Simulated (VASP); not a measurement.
Runs of VASP 6.6.1 on MgO. The structure is that of space group Fm-3m (No. 225), or close to it. The cells are those of the table. 

```tsv
potentials or basis	cell	cutoff (eV)	second run	gap on the mesh (eV)	pressure (GPa)
VASP PAW LDA potentials, release 64 (Mg_sv, O)	a = 3.020, b = 3.020, c = 3.038 Å, angles 59.8, 59.8, 59.6°, 2 atoms	600	valence_matched	(a)	-11.4
VASP PAW LDA potentials, release 64 (Mg_sv, O)	a = 3.020, b = 3.020, c = 2.944 Å, angles 60.8, 60.8, 61.7°, 2 atoms	600	valence_matched	(b)	-11.3
VASP PAW LDA potentials, release 64 (Mg, O)	a = 3.020, b = 3.020, c = 3.076 Å, angles 59.4, 59.4, 58.8°, 2 atoms	520	-	4.11	-13.2
VASP PAW LDA potentials, release 64 (Mg, O)	a = 3.020, b = 3.020, c = 3.057 Å, angles 59.6, 59.6, 59.2°, 2 atoms	520	-	4.17	-13.2
VASP PAW LDA potentials, release 64 (Mg, O)	a = 3.020, b = 3.020, c = 3.038 Å, angles 59.8, 59.8, 59.6°, 2 atoms	520	-	4.22	-13.2
VASP PAW LDA potentials, release 64 (Mg_sv, O)	a = 3.020, b = 3.020, c = 3.076 Å, angles 59.4, 59.4, 58.8°, 2 atoms	600	valence_matched	(c)	-11.4
VASP PAW LDA potentials, release 64 (Mg, O)	a = 3.021, b = 3.021, c = 3.133 Å, angles 58.8, 58.8, 57.5°, 2 atoms	520	-	3.92	-13.0
VASP PAW LDA potentials, release 64 (Mg_sv, O)	a = 3.021, b = 3.021, c = 3.133 Å, angles 58.8, 58.8, 57.5°, 2 atoms	600	valence_matched	3.94	-11.2
```

Alike in all rows: task single point; level LDA; no spin polarisation; k mesh 10 × 10 × 10; smearing gaussian 0.05 eV.

Question: Estimate the missing entries.

Answer: (a) 4.24; (b) 4.08; (c) 4.14.

Caveats: the cutoff is under 1.25 times the usual one of these potentials, so pressure, stress and relaxed cells hold a basis-set (Pulay) error (some runs).

The runs don't all hold the same shells in valence.

A closer look at the VASP input:

There is a fault in the input of some of the VASP runs behind these results. With these potentials the plane-wave cutoff is too low for an accurate stress. An incomplete basis shows most in the stress, where it acts as a false pressure (Pulay stress), and so also in a relaxed cell. The usual choice for stresses is about 1.3 times the largest ENMAX.

Each run in the table below was done again with the change shown and all else as before. Rows with the same label are different runs. No other runs are compared here.

| run | change | quantity | first run | second run |
| --- | --- | --- | --- | --- |
| MgO, LDA, 10×10×10 mesh, Mg_sv, input cell of 9.72 Å³ per atom, LELF .TRUE., LVHAR .TRUE. | ENCUT 600 → 650 | pressure (GPa) | -11.21 | -11.56 |
| MgO, LDA, 10×10×10 mesh, Mg_sv, input cell of 9.73 Å³ per atom, LELF .TRUE., LVHAR .TRUE. | ENCUT 600 → 650 | pressure (GPa) | -11.39 | -11.73 |
| MgO, LDA, 10×10×10 mesh, Mg_sv, input cell of 9.73 Å³ per atom | ENCUT 600 → 650 | pressure (GPa) | -11.35 | -11.69 |
| MgO, LDA, 10×10×10 mesh, Mg_sv, input cell of 9.73 Å³ per atom, LELF .TRUE., LVHAR .TRUE. | ENCUT 600 → 650 | pressure (GPa) | -11.45 | -11.78 |

As far as this setting goes, the second runs' values are the better ones. The other settings and the input cells are as before, and weren't tested. What the text above works out from the first values needs another look.

All runs used VASP 6.6.1, the later ones in a build with local bug fixes that don't change this comparison. The second runs took 20 s to 47 s each on one core of an Intel Xeon, on a shared host.

The runs were started with:

```sh
mpirun -np 1 vasp_std > vasp.out
```
